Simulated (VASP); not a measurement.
The system is NaTe4.

```
CELL_PARAMETERS angstrom
6.27167 0.00000 0.00000
0.00000 6.27167 0.00000
0.00000 0.00000 3.44565
ATOMIC_POSITIONS crystal
Na 0.00000 0.00000 0.50000
Te 0.25000 0.75000 0.00000
Te 0.25000 0.25000 0.00000
Te 0.75000 0.75000 0.00000
Te 0.75000 0.25000 0.00000
```

The cell was built by a generator and needn't be a form met in nature.

- Program: VASP 6.6.1
- Task: relaxation of cell and atoms
- Functional: PBE
- Dispersion: D3(BJ)
- Potentials or basis: VASP PAW PBE potentials, release 64 (Na_pv, Te)
- Cutoff: 600 eV
- k mesh: 4 × 4 × 6
- Occupations: gaussian, width 0.1 eV
- Spin: no spin polarisation

At the start: pressure 7.2 GPa; volume 27.11 Å³/atom.

Problem. How do energy, volume and symmetry change on relaxing?

Solution. Over 17 steps the energy falls by 254.7 meV/atom and the volume is 34.36 Å³/atom (+26.8 %); space group P4/mmm (No. 123, to 0.05 Å).

The path:
```csv
step,energy change (eV),largest force (eV/Å),pressure (GPa),volume (Å³)
1,0.0000,1.4862,7.22,135.53
2,-0.6289,0.4660,-2.04,160.87
3,-0.6329,0.5161,-1.53,158.45
4,-0.9165,0.0887,-0.45,157.02
5,-1.0480,0.5577,2.30,154.48
6,-1.0560,0.4235,1.65,155.02
7,-1.1701,0.4918,0.90,162.76
8,-1.1913,0.5397,0.65,167.32
9,-1.1695,0.6667,0.49,176.27
10,-1.1940,0.5666,0.57,169.66
11,-1.2394,0.1638,-1.00,174.72
12,-1.2399,0.1993,-0.87,174.20
13,-1.2714,0.0091,0.10,170.53
14,-1.2714,0.0071,0.12,170.56
15,-1.2714,0.0020,0.09,170.63
16,-1.2726,0.0038,0.07,171.22
17,-1.2733,0.0087,0.07,171.79
```

Final structure:
```cif
data_structure
_symmetry_space_group_name_H-M 'P 1'
_symmetry_Int_Tables_number 1
_cell_length_a 6.1598
_cell_length_b 6.1598
_cell_length_c 4.5275
_cell_angle_alpha 90.000
_cell_angle_beta 90.000
_cell_angle_gamma 90.000
_cell_volume 171.79
loop_
_atom_site_label
_atom_site_type_symbol
_atom_site_fract_x
_atom_site_fract_y
_atom_site_fract_z
_atom_site_occupancy
Na1 Na 0.00000 0.00000 0.50000 1
Te1 Te 0.25828 0.74172 0.00000 1
Te2 Te 0.25828 0.25828 0.00000 1
Te3 Te 0.74172 0.74172 0.00000 1
Te4 Te 0.74172 0.25828 0.00000 1
```

Caveat: the volume moved by over 15 % at a fixed basis, so the end points are rough.

Run time: the PBE+D3(BJ) cell relaxation behind this (5 atoms in its input) took 8.2 min of wall time on one MPI rank of Intel Xeon Platinum 8559C (Emerald Rapids). Command: `mpirun -np 1 vasp_std > vasp.out`. The host was shared with other jobs, which can slow a run.

A closer look at the VASP input:

The output of the VASP run above holds a warning:

```
Your highest band is occupied at some k-points! Unless you are
performing a calculation for an insulator or semiconductor, without
unoccupied bands, you have included TOO FEW BANDS!! Please increase
the parameter NBANDS in file INCAR to ensure that the highest band
is unoccupied at all k-points. It is always recommended to include
a few unoccupied bands to accelerate the convergence of
molecular-dynamics runs (even for insulators or semiconductors),
since the presence of unoccupied bands improves wavefunction
prediction and helps to suppress 'band-crossings'.
```

With 19 bands the highest one wasn't always empty. A run without an empty band can't tell whether further states should be occupied, and if they should, its results are off.

The run was repeated with this line in the INCAR, and nothing else changed:

```
NBANDS = 27
```

The warning no longer appears.

|  | first run | second run |
| --- | --- | --- |
| relaxed volume per atom (Å³) | 34.36 | 34.59 |
| relaxed length of the first cell vector (Å) | 6.160 | 6.161 |
| relaxed length of the third cell vector (Å) | 4.528 | 4.557 |

The relaxed cell differs a little between the runs, which may also reflect where each relaxation stopped.

Both runs used VASP 6.6.1, the later one in a build with local bug fixes that don't change this comparison. The second took 10 min on one core of an Intel Xeon 6975P-C, on a shared host.
